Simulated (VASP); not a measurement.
# Vibrations of BiTeBr at several levels of theory, part 2 of 3

How much do the zone-centre frequencies of BiTeBr depend on the functional? The starting structure is a computed structure from the Materials Project.

VASP 6.6.1.

### 2. Modes with LDA (continued)

Level of this step: LDA; plane waves and PAW (Bi_d, Te, Br) (VASP).

OUTCAR, selected parts (step 2):

```text
ion  position               nearest neighbor table
   1  0.000  0.000  0.007-   2 3.00   2 3.00   2 3.00   3 3.07   3 3.07   3 3.07
   2  0.333  0.667  0.281-   1 3.00   1 3.00   1 3.00
   3  0.667  0.333  0.712-   1 3.07   1 3.07   1 3.07

  LATTYP: Found a hexagonal cell.
 ALAT       =     4.2332381211
 C/A-ratio  =     1.4895965548

 Subroutine GETGRP returns: Found  6 space group operations
 (whereof  6 operations were pure point group operations)

The static configuration has the point symmetry C_3v.

 Found     24 irreducible k-points:

   k-points           NKPTS =     24   k-points in BZ     NKDIM =     24   number of bands    NBANDS=     20

   dimension x,y,z NGX =    30 NGY =   30 NGZ =   48
   dimension x,y,z NGXF=    60 NGYF=   60 NGZF=   96

   ENCUT  =  450.0 eV  33.07 Ry    5.75 a.u.   7.32  7.32 10.91*2*pi/ulx,y,z

   NELECT =      28.0000    total number of electrons

 k-points in reciprocal lattice and weights: Automatic mesh
   0.00000000  0.00000000  0.00000000       0.007
   0.16666667  0.00000000  0.00000000       0.042
   0.33333333  0.00000000  0.00000000       0.042
   0.50000000  0.00000000  0.00000000       0.021
   0.16666667  0.16666667  0.00000000       0.042
   0.33333333  0.16666667  0.00000000       0.083
   0.33333333  0.33333333  0.00000000       0.014
   0.00000000  0.00000000  0.25000000       0.014
   0.16666667  0.00000000  0.25000000       0.042
[...]
0.33333333  0.16666667  0.50000000       0.083
   0.33333333  0.33333333  0.50000000       0.014

 average (electrostatic) potential at core
       1-106.5887       2 -90.3329       3 -66.9634

  Total        0.0060676      0.0060676      0.0076201     -0.0000000      0.0000000      0.0000000
  in kB        0.0993363      0.0993363      0.1247545     -0.0000000      0.0000000      0.0000000
  external PRESSURE =       0.1078090 kB  Pullay stress =       0.0000000 kB

  energy-cutoff  :      450.00
  volume of cell :       97.86
      direct lattice vectors                 reciprocal lattice vectors
     4.233238121  0.000000000  0.000000000     0.236225785  0.136385021  0.000000000
    -2.116619061  3.666091753  0.000000000     0.000000000  0.272770042  0.000000000
     0.000000000  0.000000000  6.305816921     0.000000000  0.000000000  0.158583735

 POSITION                                       TOTAL-FORCE (eV/Angst)
 -----------------------------------------------------------------------------------
      0.00000      0.00000      0.04135        -0.000000      0.000000     -0.001037
     -0.00000      2.44406      1.77446        -0.000000     -0.000000      0.000996
      2.11662      1.22203      4.49000         0.000000      0.000000      0.000041
 -----------------------------------------------------------------------------------
    total drift:                                0.000000      0.000000      0.000329

 MACROSCOPIC STATIC DIELECTRIC TENSOR (including local field effects in DFT)
 ------------------------------------------------------
          13.992797    -0.000000    -0.000000
          -0.000000    13.992797     0.000000
           0.000000    -0.000000     9.908381
 ------------------------------------------------------

 PIEZOELECTRIC TENSOR (including local field effects)  for field in x, y, z        (C/m^2)
          XX          YY          ZZ          XY          YZ          ZX
  --------------------------------------------------------------------------------
  x     0.00000    -0.00000     0.00000    -0.05086    -0.00000     0.14293
  y    -0.05086     0.05086     0.00000    -0.00000     0.14293    -0.00000
  z     0.02245     0.02245     0.11253    -0.00000     0.00000    -0.00000

 BORN EFFECTIVE CHARGES (including local field effects) (in |e|, cummulative output)
 ---------------------------------------------------------------------------------
 ion    1
    1     5.06440    -0.00000     0.00000
    2    -0.00000     5.06440    -0.00000
    3    -0.00000     0.00000     1.74366
 ion    2
    1    -2.03384     0.00000    -0.00000
    2     0.00000    -2.03384     0.00000
    3     0.00000    -0.00000     0.35335
 ion    3
    1    -3.03056     0.00000    -0.00000
    2     0.00000    -3.03056     0.00000
    3    -0.00000     0.00000    -2.09700

 Eigenvectors and eigenvalues of the dynamical matrix
 ----------------------------------------------------

   1 f  =    4.813414 THz    30.243575 2PiTHz  160.558223 cm-1    19.906674 meV
             X         Y         Z           dx          dy          dz
      0.000000  0.000000  0.041355    -0.000000   -0.000000   -0.658940
     -0.000000  2.444061  1.774465     0.000000    0.000000    0.740782
      2.116619  1.222031  4.489997    -0.000000    0.000000    0.130535

   2 f  =    3.524606 THz    22.145751 2PiTHz  117.568191 cm-1    14.576591 meV
             X         Y         Z           dx          dy          dz
      0.000000  0.000000  0.041355    -0.152435    0.413997    0.000000
     -0.000000  2.444061  1.774465     0.287749   -0.781498    0.000000
      2.116619  1.222031  4.489997    -0.115548    0.313816   -0.000000

   3 f  =    3.524606 THz    22.145751 2PiTHz  117.568191 cm-1    14.576591 meV
             X         Y         Z           dx          dy          dz
      0.000000  0.000000  0.041355    -0.413997   -0.152435    0.000000
     -0.000000  2.444061  1.774465     0.781498    0.287749   -0.000000
      2.116619  1.222031  4.489997    -0.313816   -0.115548   -0.000000

   4 f  =    3.324456 THz    20.888171 2PiTHz  110.891905 cm-1    13.748838 meV
             X         Y         Z           dx          dy          dz
      0.000000  0.000000  0.041355     0.000000   -0.000000    0.251961
     -0.000000  2.444061  1.774465    -0.000000    0.000000    0.380888
      2.116619  1.222031  4.489997    -0.000000    0.000000   -0.889629

   5 f  =    2.320362 THz    14.579265 2PiTHz   77.398949 cm-1     9.596242 meV
             X         Y         Z           dx          dy          dz
      0.000000  0.000000  0.041355     0.188117   -0.510923    0.000000
     -0.000000  2.444061  1.774465    -0.016533    0.044903   -0.000000
      2.116619  1.222031  4.489997    -0.289342    0.785851    0.000000

   6 f  =    2.320362 THz    14.579265 2PiTHz   77.398949 cm-1     9.596242 meV
             X         Y         Z           dx          dy          dz
      0.000000  0.000000  0.041355    -0.510923   -0.188117    0.000000
     -0.000000  2.444061  1.774465     0.044903    0.016533    0.000000
      2.116619  1.222031  4.489997     0.785851    0.289342    0.000000

   7 f/i=    0.002441 THz     0.015334 2PiTHz    0.081408 cm-1     0.010093 meV
             X         Y         Z           dx          dy          dz
      0.000000  0.000000  0.041355     0.000000   -0.000000   -0.708741
     -0.000000  2.444061  1.774465     0.000000   -0.000000   -0.553323
      2.116619  1.222031  4.489997     0.000000   -0.000000   -0.437630

   8 f/i=    0.019000 THz     0.119378 2PiTHz    0.633760 cm-1     0.078576 meV
             X         Y         Z           dx          dy          dz
      0.000000  0.000000  0.041355    -0.670592   -0.243405    0.000000
     -0.000000  2.444061  1.774465    -0.518424   -0.188173    0.000000
      2.116619  1.222031  4.489997    -0.406365   -0.147498    0.000000

   9 f/i=    0.019000 THz     0.119378 2PiTHz    0.633760 cm-1     0.078576 meV
             X         Y         Z           dx          dy          dz
      0.000000  0.000000  0.041355    -0.243405    0.670592   -0.000000
     -0.000000  2.444061  1.774465    -0.188173    0.518424   -0.000000
      2.116619  1.222031  4.489997    -0.147498    0.406365   -0.000000

 MACROSCOPIC STATIC DIELECTRIC TENSOR IONIC CONTRIBUTION
 ------------------------------------------------------
          21.066315    -0.000000    -0.000000
          -0.000000    21.066315    -0.000000
          -0.000000    -0.000000     2.724559
 ------------------------------------------------------

 ELASTIC MODULI CONTR FROM IONIC RELAXATION (kBar)
 Direction    XX          YY          ZZ          XY          YZ          ZX
 --------------------------------------------------------------------------------
 XX        -245.4130    -75.0879   -248.2377      0.0000    163.2566     -0.0000
 YY         -75.0879   -245.4130   -248.2377      0.0000   -163.2566      0.0000
 ZZ        -248.2377   -248.2377   -385.0129      0.0000     -0.0000      0.0000
 XY           0.0000      0.0000      0.0000    -85.1625      0.0000    161.8937
 YZ         163.2566   -163.2566     -0.0000      0.0000   -316.3026      0.0000
 ZX          -0.0000      0.0000      0.0000    161.8937      0.0000   -312.5824
 --------------------------------------------------------------------------------

 PIEZOELECTRIC TENSOR IONIC CONTR  for field in x, y, z        (C/m^2)
          XX          YY          ZZ          XY          YZ          ZX
  --------------------------------------------------------------------------------
  x    -0.00000     0.00000     0.00000     0.18077     0.00000    -0.04682
  y     0.18077    -0.18077    -0.00000     0.00000    -0.09954     0.00000
  z    -0.41980    -0.41980    -0.62526     0.00000     0.00000     0.00000
```

Energies printed during the response cycles are not total energies of the cell.

LDA: the zone-centre modes are A1 (2) 160.6, E (2) 117.6, A1 (1) 110.9, E (1) 77.4 cm⁻¹.

### 3. Modes with LDA at the given cell

The atoms were first relaxed in the fixed cell, in a run that isn't shown.

INCAR

```
SYSTEM = BiTeBr
PREC = Accurate
ENCUT = 450
EDIFF = 1E-08
NELM = 100
ISMEAR = 0
SIGMA = 0.03
LREAL = .FALSE.
ALGO = Normal
GGA = CA
NBANDS = 20
LORBIT = 11
LWAVE = .FALSE.
LCHARG = .FALSE.
KPAR = 2
IBRION = 8
LEPSILON = .TRUE.
ISIF = 2
```

POSCAR

```
BiTeBr
1.0
    4.3096251506      0.0000000000      0.0000000000
   -2.1548125753      3.7322448612      0.0000000000
    0.0000000000      0.0000000000      6.8077732200
Bi Te Br
1 1 1
Direct
    0.0000000000      0.0000000000      0.0044183762
    0.3333333333      0.6666666667      0.2563630807
    0.6666666667      0.3333333333      0.7392185431
```

KPOINTS

```
Automatic mesh
0
Gamma
6 6 4
0 0 0
```

PAW data sets: Bi_d, Te and Br (LDA family, release 64).

Command:

```
$ mpirun -np 2 vasp_std
```

What it wrote:

```text
[... set-up lines as in an earlier step ...]
 entering main loop
       N       E                     dE             d eps       ncg     rms          rms(c)
DAV:   1     0.214520574160E+03    0.21452E+03   -0.11716E+04   968   0.115E+03
DAV:   2     0.881956127546E+01   -0.20570E+03   -0.19838E+03  1100   0.299E+02
DAV:   3    -0.114711413772E+02   -0.20291E+02   -0.20039E+02  1176   0.105E+02
DAV:   4    -0.120801684431E+02   -0.60903E+00   -0.60837E+00  1120   0.212E+01
[...]
DAV:  13    -0.117894190339E+02    0.34003E-06   -0.14977E-06  1128   0.829E-03    0.182E-03
DAV:  14    -0.117894190400E+02   -0.60809E-08   -0.13236E-07  1132   0.226E-03    0.912E-04
DAV:  15    -0.117894190415E+02   -0.14356E-08   -0.54650E-09   704   0.568E-04
   1 F= -.11789419E+02 E0= -.11789419E+02  d E =-.119604E-21
 Linear response reoptimize wavefunctions to high precision
DAV:   1    -0.117894190419E+02   -0.40791E-09   -0.46055E-09   820   0.431E-04
DAV:   2    -0.117894190419E+02   -0.72760E-11   -0.85147E-10   656   0.243E-04
 Linear response G [H, r] |phi>, progress :
  Direction:   1
[...]
RMM:  12    -0.139921540077E+00   -0.55305E-08    0.21433E-08  6298   0.255E-05    0.123E-06
 first order change of Fermi-energy   0.16978E-05
 force on displaced ion       3 direction 1 :  -1.527  -0.000  -0.000
 Born effective charge ion    3 direction 1 :  -3.012  -0.000  -0.000
 Linear response progress:
  Degree of freedom:   6/  6
       N       E                     dE             d eps       ncg     rms          rms(c)
RMM:   1    -0.156998341536E+00   -0.15700E+00    0.11760E-01  2056   0.161E+00
RMM:   2    -0.156357907001E+00    0.64043E-03   -0.25136E-03  1663   0.315E-01    0.850E-02
RMM:   3    -0.156473134946E+00   -0.11523E-03   -0.28650E-04  1824   0.103E-01    0.480E-02
RMM:   4    -0.156565331268E+00   -0.92196E-04   -0.67870E-05  1772   0.443E-02    0.225E-02
[...]
RMM:  11    -0.156592422938E+00   -0.53361E-07   -0.27737E-07  1920   0.738E-05    0.961E-06
RMM:  12    -0.156592392536E+00    0.30401E-07   -0.55875E-09  1997   0.376E-05    0.409E-06
RMM:  13    -0.156592395947E+00   -0.34111E-08    0.34016E-08  1957   0.206E-05    0.129E-06
 first order change of Fermi-energy  -0.48939E+00
 force on displaced ion       3 direction 3 :  -0.000  -0.000  -2.971
 Born effective charge ion    3 direction 3 :   0.000   0.000  -1.325
 Born effective charges drift removed
 Linear response finished
```

Run time: 5.4 min. Hardware: 2 MPI ranks of Intel Xeon 6975P-C (Granite Rapids), shared host; peak memory 1.1 GiB; 11 min of CPU time.

OUTCAR, selected parts (step 3):

```text
  Total       -1.0888649     -1.0888649     -0.9064415      0.0000000      0.0000000      0.0000000
  in kB      -15.9319846    -15.9319846    -13.2628132      0.0000000      0.0000000      0.0000000
  external PRESSURE =     -15.0422608 kB  Pullay stress =       0.0000000 kB

 POSITION                                       TOTAL-FORCE (eV/Angst)
 -----------------------------------------------------------------------------------
      0.00000      0.00000      0.03008         0.000000      0.000000     -0.000510
     -0.00000      2.48816      1.74526        -0.000000     -0.000000      0.001728
      2.15481      1.24408      5.03243         0.000000      0.000000     -0.001218
 -----------------------------------------------------------------------------------
    total drift:                               -0.000000     -0.000000     -0.000572

 MACROSCOPIC STATIC DIELECTRIC TENSOR (including local field effects in DFT)
 ------------------------------------------------------
          12.258355    -0.000000     0.000000
          -0.000000    12.258355    -0.000000
           0.000000     0.000000     5.910147
 ------------------------------------------------------

 MACROSCOPIC STATIC DIELECTRIC TENSOR IONIC CONTRIBUTION
 ------------------------------------------------------
          20.879680     0.000000     0.000000
           0.000000    20.879680     0.000000
           0.000000     0.000000     0.984516
 ------------------------------------------------------

[... 1 part as in an earlier step ...]

[... 1 further part left out ...]
```

With LDA at the given cell the modes are A1 (2) 153.9, E (2) 112.4, A1 (1) 108.4, E (1) 73.4 cm⁻¹; the largest shift is -6.7 cm⁻¹, in A1 (2), from LDA.

### 4. Modes with PBEsol

PBEsol restores the gradient expansion of exchange and is tuned for the cells of solids. The cell comes from a relaxation at this level, not shown (102.97 Å³).

INCAR, as its differences from that of step 3:

```diff
@@ -9,3 +9,3 @@
 ALGO = Normal
-GGA = CA
+GGA = PS
 NBANDS = 20
```

POSCAR

```
BiTeBr
1.0
    4.2652351090      0.0000000000      0.0000000000
   -2.1326175545      3.6938019574      0.0000000000
    0.0000000000      0.0000000000      6.5359965630
Bi Te Br
1 1 1
Direct
    0.0000000000      0.0000000000      0.0059028358
    0.3333333333      0.6666666667      0.2722419834
    0.6666666667      0.3333333333      0.7218551808
```

KPOINTS is that of step 3.

Potentials, in the order of the species: Bi_d, Te and Br (PBE family, release 64).

Command:

```
$ mpirun -np 2 vasp_std
```

What it wrote:

```text
[banner, memory and clock lines left out]
running    2 mpi-ranks, on    1 nodes
[...]
|                                                                             |
|               ----> ADVICE to this user running VASP <----                  |
|                                                                             |
|     You enforced a specific xc type in the INCAR file but a different       |
|     [... a line on the potential file left out ...]
|     I HOPE YOU KNOW WHAT YOU ARE DOING!                                     |
|                                                                             |

 LDA part: xc-table for (Slater+PW92), standard interpolation
 POSCAR, INCAR and KPOINTS ok, starting setup
[...]
entering main loop
       N       E                     dE             d eps       ncg     rms          rms(c)
DAV:   1     0.217302463379E+03    0.21730E+03   -0.11959E+04   960   0.117E+03
DAV:   2     0.853975824244E+01   -0.20876E+03   -0.20166E+03  1124   0.304E+02
[...]
RMM:  12    -0.140315191157E+00   -0.33421E-08    0.23104E-08  6328   0.719E-05    0.105E-06
 first order change of Fermi-energy   0.15465E-04
 force on displaced ion       3 direction 1 :  -1.560  -0.000  -0.000
 Born effective charge ion    3 direction 1 :  -2.953  -0.000  -0.000
 Linear response progress:
  Degree of freedom:   6/  6
       N       E                     dE             d eps       ncg     rms          rms(c)
RMM:   1    -0.157201589371E+00   -0.15720E+00    0.12328E-01  2069   0.159E+00
RMM:   2    -0.156498814244E+00    0.70278E-03   -0.21669E-03  1685   0.298E-01    0.799E-02
RMM:   3    -0.156658423798E+00   -0.15961E-03   -0.27819E-04  1823   0.990E-02    0.495E-02
RMM:   4    -0.156774914240E+00   -0.11649E-03   -0.62514E-05  1773   0.431E-02    0.264E-02
[...]
RMM:  12    -0.156820612368E+00   -0.82603E-07   -0.92881E-08  1941   0.744E-05    0.734E-06
RMM:  13    -0.156820599310E+00    0.13059E-07    0.72645E-08  1977   0.525E-05    0.308E-06
RMM:  14    -0.156820591104E+00    0.82053E-08    0.15792E-08  1703   0.437E-05    0.707E-07
 first order change of Fermi-energy  -0.30024E+00
 force on displaced ion       3 direction 3 :  -0.000   0.000  -2.988
 Born effective charge ion    3 direction 3 :   0.000  -0.000  -1.779
 Born effective charges drift removed
 Linear response finished
```

Wall time 5.9 min (2 MPI ranks); peak memory 1.1 GiB; 12 min of CPU time.

OUTCAR, selected parts (step 4):

```text
  Total       -0.0042125     -0.0042125      0.0046009     -0.0000000      0.0000000      0.0000000
  in kB       -0.0655428     -0.0655428      0.0715852     -0.0000000      0.0000000      0.0000000
  external PRESSURE =      -0.0198334 kB  Pullay stress =       0.0000000 kB

 POSITION                                       TOTAL-FORCE (eV/Angst)
 -----------------------------------------------------------------------------------
      0.00000      0.00000      0.03858        -0.000000     -0.000000      0.001633
     -0.00000      2.46253      1.77937         0.000000     -0.000000     -0.001462
      2.13262      1.23127      4.71804        -0.000000      0.000000     -0.000171
 -----------------------------------------------------------------------------------
    total drift:                               -0.000000     -0.000000     -0.000664

 MACROSCOPIC STATIC DIELECTRIC TENSOR (including local field effects in DFT)
 ------------------------------------------------------
          12.830782     0.000000     0.000000
           0.000000    12.830782    -0.000000
           0.000000    -0.000000     7.728854
 ------------------------------------------------------

 MACROSCOPIC STATIC DIELECTRIC TENSOR IONIC CONTRIBUTION
 ------------------------------------------------------
          20.374249     0.000000    -0.000000
           0.000000    20.374249    -0.000000
          -0.000000    -0.000000     1.847813
 ------------------------------------------------------

[... 1 part as in an earlier step ...]

[... 1 further part left out ...]
```

With PBEsol the modes are A1 (2) 158.8, E (2) 114.6, A1 (1) 110.0, E (1) 74.8 cm⁻¹; the largest shift is -3.0 cm⁻¹, in E (2), from LDA.

### Rerun: too coarse a k mesh for the dielectric tensor

The dielectric tensor of the phonon run in step 3 comes from a 6×6×4 mesh. It converges far more slowly with the k mesh than the energy does, because the transitions with the least energy weigh most and often lie in a small part of the zone. VASP doesn't warn of that, so only denser meshes can show it.

The rerun has a denser mesh (without the modes, to save time). Changes to INCAR:

```diff
-IBRION = 8
```

KPOINTS:

```
Automatic mesh
0
Gamma
12 12 8
0 0 0
```

VASP rounds the bands to 24 for these ranks. The runs of the test:

| run | k mesh | ε∞ xx | ε∞ zz | wall time |
| --- | --- | --- | --- | --- |
| first run | 6×6×4 | 12.258 | 5.910 | 5.4 min |
| the same again | 6×6×4 | 12.258 | 5.910 | 3.8 min |
| test | 9×9×6 | 11.664 | 5.772 | 3 min |
| rerun | 12×12×8 | 11.586 | 5.762 | 6.4 min |

The last step of the series changes these results by at most 0.078 in ε∞, which is about how well the rerun is converged in this setting. The first run was on 2 MPI ranks of Intel Xeon 6975P-C (Granite Rapids), shared host. The new runs used another build of VASP 6.6.1, on 16 MPI ranks of AMD EPYC (Zen 3) in a virtual machine, shared host.

The same test was made on these other runs of the study:

| run | quantity | first | rerun | wall time, on various hosts |
| --- | --- | --- | --- | --- |
| LDA phonon run, first cell vector 4.233 Å, rerun on 12×12×8 | ε∞ zz | 9.908 | 9.162 | 5.5 min (2 ranks) → 6.2 min (16 ranks) |
|  | Born charge zz of the first Bi (e) | 1.744 | 1.899 |  |
| PBEsol phonon run, first cell vector 4.265 Å (step 4), rerun on 12×12×8 | ε∞ xx | 12.831 | 12.479 | 5.9 min (2 ranks) → 5.3 min (16 ranks) |
|  | ε∞ zz | 7.729 | 7.417 |  |

ε∞ xx goes from 12.258 to 11.586 (-5.5 %) and ε∞ zz goes from 5.910 to 5.762 (-2.5 %). The new values replace the first ones. Whatever else rests on the first run is still printed as it gave it, and may be off too.

[end of part 2 of 3]

[Lines on the potential files, build, host, timing and source positions are cut from VASP's logs without a mark.]

[Logs are printed without paths, hosts, clocks, repeated set-up lines and the standing remarks that a program may print on its own settings, such as how far it seeks lower states.]

[Hosts, paths, dates, database ids (printed as entryN), source tags and the programs' standing remarks are cut or masked in the printed files.]
